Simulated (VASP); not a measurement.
Set up this calculation in VASP 6.6.1, as the native input.

```yaml
Task: relaxation of cell and atoms
Functional: LDA
Potentials_or_basis: VASP PAW LDA potentials, release 64 (As)
Cutoff: 600 eV
k_mesh: 12 × 12 × 1
Occupations: fermi-dirac, width 0.02 eV
Spin: no spin polarisation
Dipole_correction: yes
Further_INCAR_settings: ALGO = Normal; EDIFF = 1e-06; IBRION = 2; EDIFFG = -0.005; NSW = 80; ISIF = 3
```

The structure of As lies in POSCAR:

```
As
1.0
    3.6043654847      0.0000000000      0.0000000000
   -1.8021827423      3.1214720742      0.0000000000
    0.0000000000      0.0000000000     26.4156438000
As
2
Direct
    0.3333333333      0.6666666667      0.3202006446
    0.6666666667      0.3333333333      0.3728667680
```

One way to write it, as run:

INCAR

```
PREC = Accurate ; ENCUT = 600
EDIFF = 1E-6 ; ISMEAR = -1
SIGMA = 0.02 ; LREAL = F
LASPH = T ; NELM = 100
ALGO = Normal ; ISIF = 3
LWAVE = F ; LCHARG = F
LDIPOL = T ; IDIPOL = 3
DIPOL = 0.5 0.5 0.347 ; GGA = CA
IBRION = 2 ; NSW = 80
EDIFFG = -0.005
```

KPOINTS

```
regular mesh
0
Gamma
  12 12 1
```

Potentials or basis: VASP PAW LDA potentials, release 64 (As).

Launch:

```console
$ cat potpaw_LDA.64/As/POTCAR > POTCAR
$ mpirun -np 1 vasp_std > vasp.out
```

Results of the run:

```
Relaxed cell                           : a = 3.518 Å, b = 3.518 Å, c = 26.402 Å, α = 90.00°, β = 90.00°, γ = 120.00°
Space group after relaxing (to 0.05 Å) : P-3m1 (No. 164)
Energy gained by relaxing              : 15.6 meV/atom
Ionic steps                            : 5
Band gap on the k mesh                 : 1.40 eV, indirect (least direct gap 2.09 eV)
```

Wall time 3.2 min on 1 thread of Intel(R) Xeon(R) 6975P-C (Granite Rapids), with other jobs on the host, peak memory 0.37 GiB.

Checking the settings:

A setting needs another look in the VASP run above. ISIF = 3 relaxes the whole cell, including the vector across the vacuum. That length has no physical value to relax to, so the relaxed volume means nothing, and if the vacuum shrinks the periodic images begin to interact. Only the in-plane vectors should relax.

So the calculation was run again with this line in the INCAR, and nothing else changed:

```
LATTICE_CONSTRAINTS = .TRUE. .TRUE. .FALSE.
```

|  | first run | second run |
| --- | --- | --- |
| length of the vector across the vacuum (Å) | 26.402 | 26.416 |
| relaxed length of the first cell vector (Å) | 3.518 | 3.517 |
| relaxed length of the second cell vector (Å) | 3.518 | 3.517 |
| gap on the k mesh (eV) | 1.40 | 1.40 |

The first run's third vector and volume are artefacts of the relaxation. The in-plane vectors agree to 0.002 Å, so those stand.

Both runs used VASP 6.6.1, the later one in a build with local bug fixes that don't change this comparison. The second took 187 s on one core of an Intel Xeon Platinum 8259CL, on a shared host.
